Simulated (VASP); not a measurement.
Here is a VASP 6.6.1 calculation.

POSCAR

```
TlBr
1.0
    3.9800000000      0.0000000000      0.0000000000
    0.0000000000      3.9800000000      0.0000000000
    0.0000000000      0.0000000000      3.9800000000
Tl Br
1 1
Direct
    0.0000000000      0.0000000000      0.0000000000
    0.5000000000      0.5000000000      0.5000000000
```

Contents of INCAR.step1:

```
PREC = Accurate
ENCUT = 500
EDIFF = 1E-8
ISMEAR = 0
SIGMA = 0.01
LREAL = False
LASPH = True
NELM = 100
ALGO = Normal
LWAVE = True
LCHARG = False
GGA = PE
```

Contents of INCAR.step2:

```
PREC = Accurate
ENCUT = 500
EDIFF = 1E-8
ISMEAR = 0
SIGMA = 0.01
LREAL = False
LASPH = True
NELM = 1
ALGO = Exact
LWAVE = True
LCHARG = False
GGA = PE
NBANDS = 94
LOPTICS = True
ISTART = 1
```

INCAR.step3

```
PREC = Accurate
ENCUT = 500
EDIFF = 1E-8
ISMEAR = 0
SIGMA = 0.01
LREAL = False
LASPH = True
ALGO = QPGW0
LWAVE = False
LCHARG = False
GGA = PE
NELMGW = 4
NBANDS = 94
ENCUTGW = 100
NOMEGA = 64
PRECFOCK = Fast
ISTART = 1
NBANDSGW = 23
```

KPOINTS

```
Automatic mesh
0
Gamma
  4 4 4
```

Potentials or basis: VASP PAW PBE potentials, release 64 (Tl_d_GW, Br_GW).

Command:

```bash
$ cat potpaw_PBE.64/Tl_d_GW/POTCAR potpaw_PBE.64/Br_GW/POTCAR > POTCAR
$ cp INCAR.step1 INCAR
$ mpirun -np 1 vasp_std > vasp.out
$ cp INCAR.step2 INCAR
$ mpirun -np 1 vasp_std > vasp.out
$ cp INCAR.step3 INCAR
$ mpirun -np 1 vasp_std > vasp.out
```

Question: What does it give for the quasiparticle gap?

Answer: 3.45 eV.

Question: Predict the least direct quasiparticle gap.

Answer: 3.45 eV.

Question: Estimate the band gap on the k mesh, mean-field level.

Answer: 1.85 eV, direct.

Quasiparticle gap after each update of the energies (eV): 3.17, 3.38, 3.43, 3.45

Caveat: screening cutoff and mesh are small and nothing is extrapolated, so the quasiparticle values aren't converged; spin-orbit coupling is left out, which as a rule narrows the gap of such compounds by several tenths of an eV. A k mesh can miss the band edges.

The VASP run behind this (2 atoms in its input) took 15 min of wall time on one MPI rank of Intel Xeon 6975P-C (Granite Rapids). The host was shared, so the time is rough.

A second look at the settings:

There is a warning in the output of the VASP run above:

```
Automatic setting of frequency mesh for GW failed. Frequency mesh
properly not suitable for determining QP energies. Consider
increasing number of kpoints.
```

The frequency grid, with NOMEGA = 64 and OMEGAMAX left to VASP, is too coarse for a Kohn–Sham gap of 1.85 eV. The warning speaks of k-points, but it appears when OMEGAMAX/NOMEGA is more than about half the Kohn–Sham gap, and a denser frequency grid ends it on the same k mesh.

The run was repeated with these lines in the INCAR, all else as before:

```
NOMEGA = 96
OMEGAMAX = 30
```

The warning no longer appears. A third run, with NOMEGA = 192, tests whether that is enough.

|  | first run | second run | third run |
| --- | --- | --- | --- |
| quasiparticle gap (eV) | 3.45 | 3.02 | 3.01 |

The coarse grid made the gap 0.43 eV wider than the second run's. Refining further moves it by only 0.01 eV, so about 3.01 eV is the value to keep from these settings. The k mesh, the bands and the response cutoff are unchanged, so this says nothing about their convergence.

All runs used VASP 6.6.1, the later ones in a build with local bug fixes that don't change this comparison. The second took 57 min on one core of an Intel Xeon Platinum 8375C, on a shared host.
